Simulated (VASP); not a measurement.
# Mn: relaxation of cell and atoms with PBEsol

The system is Mn.

```xyz
3
Lattice="2.4517 0.0000 0.0000 -1.2258 2.1232 0.0000 0.0000 0.0000 5.9473" Properties=species:S:1:pos:R:3 pbc="T T T"
Mn    0.0000    0.0000    0.0000
Mn    0.0000    1.4155    1.9824
Mn    1.2258    0.7077    3.9649
```

* Program: VASP 6.6.1
* Task: relaxation of cell and atoms
* Functional: PBEsol
* Potentials or basis: VASP PAW PBE potentials, release 64 (Mn_pv)
* Cutoff: 600 eV
* k mesh: 21 × 21 × 7
* Occupations: gaussian, width 0.1 eV
* Spin: no spin polarisation
* Dipole correction: no
* Further INCAR settings: ALGO = Fast; EDIFF = 1e-06; IBRION = 2; EDIFFG = -0.01; NSW = 65; ISIF = 3

The relaxed volume is 10.35 Å³/atom, the relaxed cell is a = 2.447 Å, b = 2.447 Å, c = 5.990 Å, α = 90.00°, β = 90.00°, γ = 120.00° and the space group after relaxing (to 0.05 Å) is Fm-3m (No. 225). The energy gained by relaxing is 0.8 meV/atom and the ionic steps are 5. The pressure after relaxing is 0.0 GPa.

Step by step:
```
step  energy change (eV)  largest force (eV/Å)  pressure (GPa)  volume (Å³)
   1              0.0000                0.0000            0.78        30.96
   2             -0.0018                0.0000           -1.36        31.18
   3             -0.0023                0.0000           -0.61        31.11
   4             -0.0022                0.0000            0.92        30.98
   5             -0.0024                0.0000           -0.04        31.05
```

Final structure:
```
Mn
1.0
     2.44662    0.00000    0.00000
    -1.22331    2.11884    0.00000
     0.00000    0.00000    5.98956
Mn
3
Direct
  0.00000 0.00000 0.00000
  0.33333 0.66667 0.33333
  0.66667 0.33333 0.66667
```

Levels at points of the mesh, in eV from the Fermi level:
```tsv
k point	band 16	band 17	band 18	band 19	band 20	band 21	band 22	band 23
(0.00, 0.00, 0.00)	-1.21	-1.21	-1.10	-1.10	-1.10	-1.10	0.56	0.56
```

Wall time 13 min on 1 thread of Intel(R) Xeon(R) Platinum 8259CL CPU @ 2.50GHz (Skylake/Cascade Lake), on a shared host, peak memory 0.32 GiB.

Caveat: the bands computed are all filled at some k points, so no gap is given; the PAW data sets were made with another functional, which shifts forces and pressure a little; the run has no spin polarisation. Spin polarisation is off, so any magnetic state and its effect on volume and gap are missing.

Checking the settings:

The output of the VASP run above holds a warning:

```
Your highest band is occupied at some k-points! Unless you are
performing a calculation for an insulator or semiconductor, without
unoccupied bands, you have included TOO FEW BANDS!! Please increase
the parameter NBANDS in file INCAR to ensure that the highest band
is unoccupied at all k-points. It is always recommended to include
a few unoccupied bands to accelerate the convergence of
molecular-dynamics runs (even for insulators or semiconductors),
since the presence of unoccupied bands improves wavefunction
prediction and helps to suppress 'band-crossings'.
```

With 23 bands the highest one wasn't always empty. A run without an empty band can't tell whether further states should be occupied, and if they should, its results are off.

So the calculation was run again with this line in the INCAR, and nothing else changed:

```
NBANDS = 33
```

The warning no longer appears.

|  | first run | second run |
| --- | --- | --- |
| relaxed volume per atom (Å³) | 10.35 | 10.35 |
| relaxed length of the first cell vector (Å) | 2.447 | 2.447 |
| relaxed length of the third cell vector (Å) | 5.990 | 5.989 |

Here the values hardly move, which could only be known by checking.

Both runs used VASP 6.6.1, the later one in a build with local bug fixes. The second took 9.8 min on one core of an Intel Xeon Platinum 8375C, on a shared host.

Launch command:

```sh
cat potpaw_PBE.64/Mn_pv/POTCAR > POTCAR
mpirun -np 1 vasp_std > vasp.out
```
